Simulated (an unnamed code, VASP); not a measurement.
SiB4C: VASP beside the unnamed code

```
CELL_PARAMETERS angstrom
3.15604 0.00000 0.00000
0.00000 3.15604 0.00000
0.00000 0.00000 5.28831
ATOMIC_POSITIONS crystal
Si 0.00000 0.00000 0.00000
B 0.00000 0.00000 0.59933
B 0.50000 0.50000 0.09935
B 0.50000 0.50000 0.90065
B 0.00000 0.00000 0.40067
C 0.50000 0.50000 0.50000
```

Change from the starting cell: species swapped into the LaNdC4 type (P4/mmm, No. 123).

Alike in both runs: task relaxation of cell and atoms; functional PBE; k mesh 6 × 6 × 4; occupations gaussian, width 0.1 eV; no spin polarisation.

```csv
,VASP,unnamed code
version,VASP 6.6.1,unnamed code
potentials or method,"VASP PAW PBE potentials, release 64 (Si, B, C)","scalar-relativistic, plane waves, PAW"
plane-wave cutoff (eV),600,420
valence electrons in the cell,20,20
```

```csv
,VASP,unnamed code,unnamed code less VASP
"gap on the k mesh at the Fermi level, each at its own relaxed structure (eV)",none,none,-
relaxed volume (Å³/atom),8.28,9.09,+0.812
relaxed length of the cell vector where the two differ most in proportion (Å),8.882,5.046,-3.8361
```

A gap of «none» marks a metal or a gap that the smearing closes. One of these differences is far larger than is usual between the two programs; its cause wasn't traced.

Noted on VASP's run: too few bands were computed for a metal, which may touch its energy and stress.

How long it took:

|  | VASP | unnamed code |
| --- | --- | --- |
| wall time | not given | 14 s |
| run on | 1 core | 1 thread |
| processor | Intel Xeon 6975P-C (Granite Rapids) | Intel Xeon 6975P-C (Granite Rapids) |
| launch command | `mpirun -np 1 vasp_std > vasp.out` | `dft run input.yaml --threads 1 --pin off --max-ram 2560MiB --backend cpu --events-out ev --progress --plain --runs-dir out` |

Each time is that of a single run on a shared host, so it is rough. The unnamed code's time covers its whole relaxation, of 10 steps. The unnamed code was a development build.

Refining the calculation:

There is a warning in the output of the VASP run above:

```
Your highest band is occupied at some k-points! Unless you are
performing a calculation for an insulator or semiconductor, without
unoccupied bands, you have included TOO FEW BANDS!! Please increase
the parameter NBANDS in file INCAR to ensure that the highest band
is unoccupied at all k-points. It is always recommended to include
a few unoccupied bands to accelerate the convergence of
molecular-dynamics runs (even for insulators or semiconductors),
since the presence of unoccupied bands improves wavefunction
prediction and helps to suppress 'band-crossings'.
```

With 14 bands the highest one wasn't always empty. A run without an empty band can't tell whether further states should be occupied, and if they should, its results are off.

The run was repeated with this line in the INCAR, and nothing else changed:

```
NBANDS = 20
```

The warning no longer appears.

|  | first run | second run |
| --- | --- | --- |
| energy per atom, σ → 0 (eV) | -5.8532 | -5.5096 |
| relaxed volume per atom (Å³) | 8.28 | 8.03 |
| relaxed length of the third cell vector (Å) | 8.882 | 5.485 |

The two relaxations end in noticeably different cells, so the difference may come largely from reaching another minimum, and not from the setting alone. The second run's values belong to that other cell.

Both runs used VASP 6.6.1, the later one in a build with local bug fixes that don't change this comparison.
